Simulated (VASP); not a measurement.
Here is a VASP 6.6.1 calculation.

The input INCAR:

```
SYSTEM = Zn4Te3O
ALGO = Fast
EDIFF = 1E-5
ENCUT = 520
GGA = PE
ISIF = 2
ISMEAR = 0
LASPH = .TRUE.
LCHARG = .FALSE.
LREAL = Auto
LWAVE = .FALSE.
NBANDS = 46
NELM = 80
PREC = Normal
SIGMA = 0.15
```

File KPOINTS:

```
k-points
0
G
  6 6 6
  0 0 0
```

File POSCAR:

```
Zn4Te3O
1.0
   -2.9156000000      2.9156000000      5.6592900000
    2.9156000000     -2.9156000000      5.6592900000
    2.9156000000      2.9156000000     -5.6592900000
Zn Te O
4 3 1
Direct
    0.6913370000      0.6913370000      0.5970880000
    0.0942490000      0.0942490000      0.4029120000
    0.3086630000      0.9057510000      0.0000000000
    0.9057510000      0.3086630000      0.0000000000
    0.5000000000      0.5000000000      0.0000000000
    0.2500000000      0.7500000000      0.5000000000
    0.7500000000      0.2500000000      0.5000000000
    0.0000000000      0.0000000000      0.0000000000
```

Potentials or basis: VASP PAW PBE potentials, release 64 (Zn, Te, O).

Command:

```sh
$ cat potpaw_PBE.64/Zn/POTCAR potpaw_PBE.64/Te/POTCAR potpaw_PBE.64/O/POTCAR > POTCAR
$ mpirun -np 1 vasp_std > vasp.out
```

(1) Predict the largest force.

(2) Predict the band gap on the k mesh.

(3) What does it give for the pressure?

Answers

(1) 0.014 eV/Å.

(2) 0.31 eV, direct.

(3) -0.1 GPa.

Caveat: spin-orbit coupling is left out, which moves the levels of the heavy elements.

Time and hardware: the PBE single point behind this (8 atoms in its input) took 3.2 min of wall time on one MPI rank of Intel Xeon Platinum 8488C (Sapphire Rapids). The host was shared with other jobs.

Follow-up:

There is a warning in the output of the VASP run above:

```
You have a (more or less) 'small supercell' and for smaller cells
it is recommended to use the reciprocal-space projection scheme!
The real-space optimization is not efficient for small cells and it
is also less accurate ...
Therefore, set LREAL=.FALSE. in the INCAR file.
```

LREAL = Auto evaluates the projectors on a real-space grid. That approximation is meant to save time in large cells, and LREAL = .FALSE. avoids its error.

So the calculation was run again with this line in the INCAR, and nothing else changed:

```
LREAL = .FALSE.
```

The warning no longer appears.

|  | first run | second run |
| --- | --- | --- |
| gap on the k mesh (eV) | 0.31 | 0.31 |
| largest force on an atom (eV/Å) | 0.014 | 0.010 |

Here the changes are small in absolute terms, which could only be known by checking.

Both runs used VASP 6.6.1, the later one in a build with local bug fixes. The second took 162 s on one core of an Intel Xeon Platinum 8375C, on a shared host.
